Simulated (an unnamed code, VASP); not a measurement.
**TiO2: VASP beside the unnamed code**

One calculation is typed for both programs; each brings its own data sets. How far apart do they land? The cell is taken from a series of runs on this material, whose earlier steps may have relaxed, scaled, displaced or heated it; both programs get it as it stands.

Program: the unnamed code. Level of theory: plane waves, with VASP 6.6.1 beside it; G0W0 gap at LDA. Results are calculated unless marked as measured.

## (1) Starting point

Symmetry: Pbcn, No. 60, orthorhombic system. The conventional cell has a = 4.523 Å, b = 5.520 Å, c = 4.909 Å, α = 90.00°, β = 90.00°, γ = 90.00°. Ti has 6 O at 1.87 to 2.09 Å nearest. Nearest to O lie 3 Ti at 1.87 to 2.09 Å. Farther neighbours and most contacts between anions are not listed.

As a file:

```xyz
12
Lattice="4.5226 0.0000 0.0000 0.0000 5.5196 0.0000 0.0000 0.0000 4.9092" Properties=species:S:1:pos:R:3 pbc="T T T"
Ti    2.2613    3.7145    3.6819
Ti    0.0000    4.5649    1.2273
Ti    2.2613    1.8051    1.2273
Ti    0.0000    0.9547    3.6819
O     3.2887    3.4281    0.4033
O     1.0274    4.8513    4.5059
O     3.4952    4.8513    2.8579
O     1.2339    3.4281    2.0513
O     3.2887    2.0915    2.8579
O     1.0274    0.6683    2.0513
O     3.4952    0.6683    0.4033
O     1.2339    2.0915    4.5059
```

## (2) VASP: G0W0 gap, LDA

Quasiparticle shifts depend on high empty states and on the cores, so they are the hardest test of two PAW sets.

Lines of VASP's logs that name or quote its potential files are left out.

The run reads the wave functions of an earlier VASP run, which isn't shown here.

Contents of INCAR:

```
SYSTEM = TiO2
PREC = Accurate
ENCUT = 440
ISMEAR = 0
SIGMA = 0.01
LREAL = .FALSE.
GGA = CA
NBANDS = 512
LASPH = .TRUE.
ALGO = EVGW0
NELMGW = 1
ENCUTGW = 140
NOMEGA = 64
PRECFOCK = Fast
NBANDSGW = 64
LWAVE = .FALSE.
LCHARG = .FALSE.
```

Contents of POSCAR:

```
TiO2
1.0
    4.5226228022      0.0000000000      0.0000000000
    0.0000000000      5.5196194400      0.0000000000
    0.0000000000      0.0000000000      4.9091968600
Ti O
4 8
Direct
    0.5000000000      0.6729646261      0.7500000000
    0.0000000000      0.8270353739      0.2500000000
    0.5000000000      0.3270353739      0.2500000000
    0.0000000000      0.1729646261      0.7500000000
    0.7271634211      0.6210825866      0.0821534767
    0.2271634211      0.8789174134      0.9178465233
    0.7728365789      0.8789174134      0.5821534767
    0.2728365789      0.6210825866      0.4178465233
    0.7271634211      0.3789174134      0.5821534767
    0.2271634211      0.1210825866      0.4178465233
    0.7728365789      0.1210825866      0.0821534767
    0.2728365789      0.3789174134      0.9178465233
```

Contents of KPOINTS:

```
Automatic mesh
0
Gamma
4 2 4
0 0 0
```

The projector-augmented-wave data sets are Ti_sv_GW and O_GW (LDA family, release 64).

The run is started by

```console
$ mpirun -np 16 vasp_std
```

Numbers of over 12 decimals in the logs are rounded to 6 here.

The log of the run:

```text
[banner, memory and clock lines left out]
running   16 mpi-ranks, on    1 nodes
 distrk:  each k-point on   16 cores,    1 groups
 distr:  one band on    1 cores,   16 groups

 POSCAR found type information on POSCAR TiO
 POSCAR found :  2 types and      12 ions
|                                                                             |
|           W    W    AA    RRRRR   N    N  II  N    N   GGGG   !!!           |
|           W    W   A  A   R    R  NN   N  II  NN   N  G    G  !!!           |
|           W    W  A    A  R    R  N N  N  II  N N  N  G       !!!           |
|           W WW W  AAAAAA  RRRRR   N  N N  II  N  N N  G  GGG   !            |
|           WW  WW  A    A  R   R   N   NN  II  N   NN  G    G                |
|           W    W  A    A  R    R  N    N  II  N    N   GGGG   !!!           |
|                                                                             |
|     For optimal performance we recommend to set                             |
|       NCORE = 2 up to number-of-cores-per-socket                            |
|     NCORE specifies how many cores store one orbital (NPAR=cpu/NCORE).      |
|     This setting can greatly improve the performance of VASP for DFT.       |
|     The default, NCORE=1 might be grossly inefficient on modern             |
|     multi-core architectures or massively parallel machines. Do your [...]  |
|     Unfortunately you need to use the default for GW and RPA                |
|     calculations (for HF NCORE is supported but not extensively tested      |
|     yet).                                                                   |
|                                                                             |

|                                                                             |
|           W    W    AA    RRRRR   N    N  II  N    N   GGGG   !!!           |
|           W    W   A  A   R    R  NN   N  II  NN   N  G    G  !!!           |
|           W    W  A    A  R    R  N N  N  II  N N  N  G       !!!           |
|           W WW W  AAAAAA  RRRRR   N  N N  II  N  N N  G  GGG   !            |
|           WW  WW  A    A  R   R   N   NN  II  N   NN  G    G                |
|           W    W  A    A  R    R  N    N  II  N    N   GGGG   !!!           |
|                                                                             |
|     The default for ENCUTGWSOFT is different in this version of VASP.       |
|     please manually set ENCUTGWSOFT =140 in the INCAR file.                 |
|                                                                             |

 LDA part: xc-table for (Slater(with rela. corr.)+CA(PZ))
 , standard interpolation
 found WAVECAR, reading the header
 POSCAR, INCAR and KPOINTS ok, starting setup
 FFT: planning ... GRIDC
 FFT: planning ... GRID_SOFT
 FFT: planning ... GRID
 reading WAVECAR
 the WAVECAR file was read successfully
 initial charge from wavefunction

 The Fermi energy was updated, please check that it is located mid-gap
 values below the HOMO (VB) or above the LUMO (CB) will cause erroneous energies
 E-fermi :   5.5948

 calculate exact exchange contribution
 the WAVEDER file was read successfully
energies w=
    0.000    0.000    1.092    0.000    2.182    0.000    3.266    0.000
    4.344    0.000    5.412    0.000    6.470    0.000    7.515    0.000
    8.547    0.000    9.566    0.000   10.570    0.000   11.561    0.000
   12.538    0.000   13.502    0.000   14.453    0.000   15.394    0.000
   16.325    0.000   17.247    0.000   18.163    0.000   19.073    0.000
   19.980    0.000   20.885    0.000   21.791    0.000   22.699    0.000
   23.612    0.000   24.533    0.000   25.463    0.000   26.405    0.000
   27.362    0.000   28.339    0.000   29.336    0.000   30.359    0.000
   31.411    0.000   32.498    0.000   33.623    0.000   34.793    0.000
   36.013    0.000   37.291    0.000   38.634    0.000   40.053    0.000
   41.557    0.000   43.160    0.000   44.876    0.000   46.722    0.000
   48.718    0.000   50.891    0.000   53.268    0.000   55.886    0.000
   58.790    0.000   62.037    0.000   65.696    0.000   69.857    0.000
   74.639    0.000   80.197    0.000   86.742    0.000   94.566    0.000
  104.087    0.000  115.923    0.000  131.027    0.000  150.952    0.000
  178.409    0.000  218.599    0.000  282.916    0.000  402.088    0.000
 responsefunction array rank=     480
 LDA part: xc-table for (Slater(with rela. corr.)+CA(PZ))
 , standard interpolation

 allocating   4 responsefunctions rank=   480
 shmem allocating  64 responsefunctions rank=   480
 response function shared by NCSHMEM nodes    1
 Doing            4  frequencies on each core in blocks of           64
NQ=   1    0.0000    0.0000    0.0000,
|.........|.........|.........|.........|.........|.........|.........|.........
 performed       2605000 updates of chi_q(r,r)
 total number of BLAS operations       4467.55 Gflops
NQ=   2    0.2500    0.0000    0.0000,
|.........|.........|.........|.........|.........|.........|.........|.........
 performed       5865000 updates of chi_q(r,r)
 total number of BLAS operations      10010.80 Gflops
NQ=   3    0.5000    0.0000    0.0000,
|.........|.........|.........|.........|.........|.........|.........|.........
 performed       8470000 updates of chi_q(r,r)
 total number of BLAS operations      14344.28 Gflops
NQ=   4    0.0000    0.5000    0.0000,
|.........|.........|.........|.........|.........|.........|.........|.........
 performed      11075000 updates of chi_q(r,r)
 total number of BLAS operations      18947.94 Gflops
NQ=   5    0.2500    0.5000    0.0000,
|.........|.........|.........|.........|.........|.........|.........|.........
 performed      14335000 updates of chi_q(r,r)
 total number of BLAS operations      24515.27 Gflops
NQ=   6    0.5000    0.5000    0.0000,
|.........|.........|.........|.........|.........|.........|.........|.........
 performed      16940000 updates of chi_q(r,r)
 total number of BLAS operations      28773.05 Gflops
NQ=   7    0.0000    0.0000    0.2500,
|.........|.........|.........|.........|.........|.........|.........|.........
 performed      20200000 updates of chi_q(r,r)
 total number of BLAS operations      34364.51 Gflops
NQ=   8    0.2500    0.0000    0.2500,
|.........|.........|.........|.........|.........|.........|.........|.........
 performed      23722000 updates of chi_q(r,r)
 total number of BLAS operations      40327.50 Gflops
NQ=   9    0.5000    0.0000    0.2500,
|.........|.........|.........|.........|.........|.........|.........|.........
 performed      26982000 updates of chi_q(r,r)
 total number of BLAS operations      45846.73 Gflops
NQ=  10    0.0000    0.5000    0.2500,
|.........|.........|.........|.........|.........|.........|.........|.........
 performed      30242000 updates of chi_q(r,r)
 total number of BLAS operations      51559.61 Gflops
NQ=  11    0.2500    0.5000    0.2500,
|.........|.........|.........|.........|.........|.........|.........|.........
 performed      33764000 updates of chi_q(r,r)
 total number of BLAS operations      57470.86 Gflops
NQ=  12    0.5000    0.5000    0.2500,
|.........|.........|.........|.........|.........|.........|.........|.........
 performed      37024000 updates of chi_q(r,r)
 total number of BLAS operations      62799.78 Gflops
NQ=  13    0.0000    0.0000    0.5000,
|.........|.........|.........|.........|.........|.........|.........|.........
 performed      39629000 updates of chi_q(r,r)
 total number of BLAS operations      67325.41 Gflops
NQ=  14    0.2500    0.0000    0.5000,
|.........|.........|.........|.........|.........|.........|.........|.........
 performed      42889000 updates of chi_q(r,r)
 total number of BLAS operations      73087.22 Gflops
NQ=  15    0.5000    0.0000    0.5000,
|.........|.........|.........|.........|.........|.........|.........|.........
 performed      45494000 updates of chi_q(r,r)
 total number of BLAS operations      77730.14 Gflops
NQ=  16    0.0000    0.5000    0.5000,
|.........|.........|.........|.........|.........|.........|.........|.........
 performed      48099000 updates of chi_q(r,r)
 total number of BLAS operations      82139.98 Gflops
NQ=  17    0.2500    0.5000    0.5000,
|.........|.........|.........|.........|.........|.........|.........|.........
 performed      51359000 updates of chi_q(r,r)
 total number of BLAS operations      87755.61 Gflops
NQ=  18    0.5000    0.5000    0.5000,
|.........|.........|.........|.........|.........|.........|.........|.........
 performed      53964000 updates of chi_q(r,r)
 total number of BLAS operations      92089.09 Gflops
 resolving degeneracies of screened two electron integrals

 calculate QP shifts <psi_nk| G(iteration)W_0 |psi_nk>: iteration 1
 entering main loop
```

From OUTCAR (step 2):

```text
ion  position               nearest neighbor table
   1  0.500  0.673  0.750-   6 1.87   7 1.87   5 1.95   8 1.95   9 2.09  12 2.09
   2  0.000  0.827  0.250-   5 1.87   8 1.87   7 1.95   6 1.95  10 2.09  11 2.09
   3  0.500  0.327  0.250-  10 1.87  11 1.87   9 1.95  12 1.95   5 2.09   8 2.09
   4  0.000  0.173  0.750-   9 1.87  12 1.87  11 1.95  10 1.95   6 2.09   7 2.09
   5  0.727  0.621  0.082-   2 1.87   1 1.95   3 2.09
   6  0.227  0.879  0.918-   1 1.87   2 1.95   4 2.09
   7  0.773  0.879  0.582-   1 1.87   2 1.95   4 2.09
   8  0.273  0.621  0.418-   2 1.87   1 1.95   3 2.09
   9  0.727  0.379  0.582-   4 1.87   3 1.95   1 2.09
  10  0.227  0.121  0.418-   3 1.87   4 1.95   2 2.09
  11  0.773  0.121  0.082-   3 1.87   4 1.95   2 2.09
  12  0.273  0.379  0.918-   4 1.87   3 1.95   1 2.09

  LATTYP: Found a simple orthorhombic cell.
 ALAT       =     4.5226228022
 B/A-ratio  =     1.0854756354
 C/A-ratio  =     1.2204465598

 Subroutine GETGRP returns: Found  8 space group operations
 (whereof  2 operations were pure point group operations)

The static configuration has the point symmetry S_2 .
 The point group associated with its full space group is D_2h.

 Found     18 irreducible k-points:

   k-points           NKPTS =     18   k-points in BZ     NKDIM =     32   number of bands    NBANDS=    512

   dimension x,y,z NGX =    32 NGY =   40 NGZ =   36
   dimension x,y,z NGXF=    64 NGYF=   80 NGZF=   72

   ENCUT  =  440.0 eV  32.34 Ry    5.69 a.u.   7.74  9.44  8.40*2*pi/ulx,y,z

   NELECT =      96.0000    total number of electrons

  energy-cutoff  :      440.00
  volume of cell :      122.55
      direct lattice vectors                 reciprocal lattice vectors
     4.522622802  0.000000000  0.000000000     0.221110635  0.000000000  0.000000000
     0.000000000  5.519619440  0.000000000     0.000000000  0.181171911  0.000000000
     0.000000000  0.000000000  4.909196860     0.000000000  0.000000000  0.203699307

 k-points in reciprocal lattice and weights: Automatic mesh
   0.00000000  0.00000000  0.00000000       0.031
   0.25000000  0.00000000  0.00000000       0.062
   0.50000000  0.00000000  0.00000000       0.031
   0.00000000  0.50000000  0.00000000       0.031
   0.25000000  0.50000000  0.00000000       0.062
   0.50000000  0.50000000  0.00000000       0.031
   0.00000000  0.00000000  0.25000000       0.062
   0.25000000  0.00000000  0.25000000       0.125
   0.50000000  0.00000000  0.25000000       0.062
[...]
0.25000000  0.50000000  0.50000000       0.062
   0.50000000  0.50000000  0.50000000       0.031

 E-fermi :   5.5948

 QP shifts <psi_nk| G(iteration)W_0 |psi_nk>: iteration 1
 for sc-GW calculations column KS-energies equals QP-energies in previous step
 and V_xc(KS)=  KS-energies - (<T + V_ion + V_H > + <T+V_H+V_ion>^1  + <V_x>^1)
 k-point   1 :       0.0000    0.0000    0.0000
  band No.  KS-energies  QP-energies   sigma(KS)   V_xc(KS)     V^pw_x(r,r')   Z            occupation Imag(sigma)
    ...
     45       3.7100       3.5761     -19.6468     -19.4566     -23.9843       0.7045       2.0000       0.3024
     46       3.8906       3.7860     -20.6530     -20.5085     -24.8286       0.7234       2.0000       0.2499
     47       4.3196       4.1784     -20.1757     -19.9779     -24.6154       0.7135       2.0000       0.2762
     48       4.3196       4.1784     -20.1757     -19.9779     -24.6154       0.7135       2.0000       0.2762
     49       6.9328       8.5254     -17.8985     -20.1297     -11.4319       0.7138       0.0000      -0.3225
     50       6.9441       8.5406     -17.9527     -20.1890     -11.5071       0.7139       0.0000      -0.3178
     51       7.0955       8.6897     -17.8345     -20.0864     -11.1519       0.7080       0.0000      -0.3364
     52       7.0979       8.7171     -18.0275     -20.3112     -11.4203       0.7090       0.0000      -0.3322
    ...

 k-point   2 :       0.2500    0.0000    0.0000
  band No.  KS-energies  QP-energies   sigma(KS)   V_xc(KS)     V^pw_x(r,r')   Z            occupation Imag(sigma)
    ...
     45       3.5468       3.4546     -20.2232     -20.0944     -24.4150       0.7155       2.0000       0.2784
     46       3.7614       3.5979     -19.6247     -19.3932     -24.1530       0.7058       2.0000       0.3033
     47       3.9089       3.8497     -19.9510     -19.8677     -23.9749       0.7102       2.0000       0.2715
     48       4.1697       4.0497     -20.0323     -19.8637     -24.3845       0.7114       2.0000       0.2812
     49       7.0677       8.6196     -17.8065     -19.9792     -11.5215       0.7142       0.0000      -0.3142
     50       7.1186       8.7035     -17.9858     -20.2207     -11.4254       0.7092       0.0000      -0.3347
     51       7.1186       8.7035     -17.9858     -20.2207     -11.4254       0.7092       0.0000      -0.3347
     52       7.4131       8.9761     -18.1645     -20.3954     -11.5793       0.7006       0.0000      -0.3503
    ...

 k-point   3 :       0.5000    0.0000    0.0000
  band No.  KS-energies  QP-energies   sigma(KS)   V_xc(KS)     V^pw_x(r,r')   Z            occupation Imag(sigma)
    ...
     45       3.7590       3.6479     -19.7555     -19.5978     -23.9926       0.7048       2.0000       0.2951
     46       3.7590       3.6479     -19.7555     -19.5978     -23.9926       0.7048       2.0000       0.2951
     47       4.0447       3.9378     -20.0731     -19.9227     -24.4094       0.7110       2.0000       0.2796
     48       4.0447       3.9378     -20.0731     -19.9227     -24.4094       0.7110       2.0000       0.2796
     49       7.3454       8.8883     -18.1780     -20.3697     -11.7464       0.7040       0.0000      -0.3422
     50       7.3454       8.8883     -18.1780     -20.3697     -11.7464       0.7040       0.0000      -0.3422
     51       7.5323       9.0916     -18.1863     -20.4378     -11.3517       0.6926       0.0000      -0.3750
     52       7.5323       9.0916     -18.1863     -20.4378     -11.3517       0.6926       0.0000      -0.3750
    ...

 k-point   4 :       0.0000    0.5000    0.0000
  band No.  KS-energies  QP-energies   sigma(KS)   V_xc(KS)     V^pw_x(r,r')   Z            occupation Imag(sigma)
    ...
     45       3.0719       2.8649     -19.6039     -19.3129     -24.1458       0.7113       2.0000       0.3190
     46       3.0719       2.8649     -19.6039     -19.3129     -24.1458       0.7113       2.0000       0.3190
     47       4.1762       4.0338     -20.0214     -19.8213     -24.4431       0.7117       2.0000       0.2821
     48       4.1762       4.0338     -20.0214     -19.8213     -24.4431       0.7117       2.0000       0.2821
     49       7.0409       8.6109     -17.9711     -20.1830     -11.5343       0.7098       0.0000      -0.3221
     50       7.0409       8.6109     -17.9711     -20.1830     -11.5343       0.7098       0.0000      -0.3221
     51       7.5230       9.0444     -18.6161     -20.7986     -12.2456       0.6971       0.0000      -0.3562
     52       7.5230       9.0444     -18.6161     -20.7986     -12.2456       0.6971       0.0000      -0.3562
    ...

[... 4 further parts left out ...]
```

This run has no spin polarisation, so a moment on Ti, if there is one, isn't seen.

## Rerun on a finer frequency grid

VASP gave no warning about it, but the frequency grid of VASP's run of step 2 is coarse. With NOMEGA = 64 and the range left to VASP, the grid reaches 402 eV, and near 10 eV its points lie 1.00 eV apart. A coarse grid also brings a wide broadening, because the default CSHIFT goes as OMEGAMAX/NOMEGA, and that shifts the quasiparticle levels.

The rerun takes more frequencies, sets the end of the grid's dense part (OMEGAMAX), and fixes CSHIFT so that grid and broadening can be tested one at a time. After a fresh ground state and empty bands, the GW step runs with these changes:

```diff
-NOMEGA = 64
+NOMEGA = 384
+MAXMEM = 1400
+OMEGAMAX = 30
+CSHIFT = 0.2
```

MAXMEM only caps each rank's memory. One finer run alone wouldn't show convergence, so it is part of a series:

| run | NOMEGA | OMEGAMAX (eV) | CSHIFT (eV) | spacing near 10 eV (eV) | gap (eV) |
| --- | --- | --- | --- | --- | --- |
| first run | 64 | default | default | 1.00 | 4.200 |
| the same again | 64 | default | default | 1.00 | 4.200 |
| test | 192 | 30 | 0.4 | 0.31 | 4.108 |
| test | 192 | 30 | 0.2 | 0.31 | 4.082 |
| rerun | 384 | 30 | 0.2 | 0.15 | 4.092 |

Doubling the grid from 192 to 384 points moves the gap by 10 meV. Halving the broadening from 0.4 to 0.2 eV moves it by 26 meV. The rerun is thus converged in the frequency integration to about 0.03 eV. The first run was on 16 MPI ranks of Intel Xeon 6975P-C (Granite Rapids), shared host. The new runs used another build of VASP 6.6.1, on 32 MPI ranks of AMD EPYC (Zen 3) in a virtual machine, shared host.

The quasiparticle gap on this mesh is 4.09 eV, not 4.20 eV: the first grid put it 0.11 eV (3 %) too high. The smallest direct gap goes from 4.35 to 4.23 eV. Anything else that rests on VASP's first quasiparticle levels still carries the first grid's error. The reruns keep the bands, response cutoff and k mesh of the first, so they say nothing about convergence in those.

(Continued in part 2 of 2.)

[Lines on the potential files, build, host, timing and source positions are cut from VASP's logs without a mark.]

[Logs are printed without paths, hosts, clocks, repeated set-up lines and the standing remarks that a program may print on its own settings, such as how far it seeks lower states.]

[Hosts, paths, dates, database ids (printed as entryN), source tags and the programs' standing remarks are cut or masked in the printed files.]
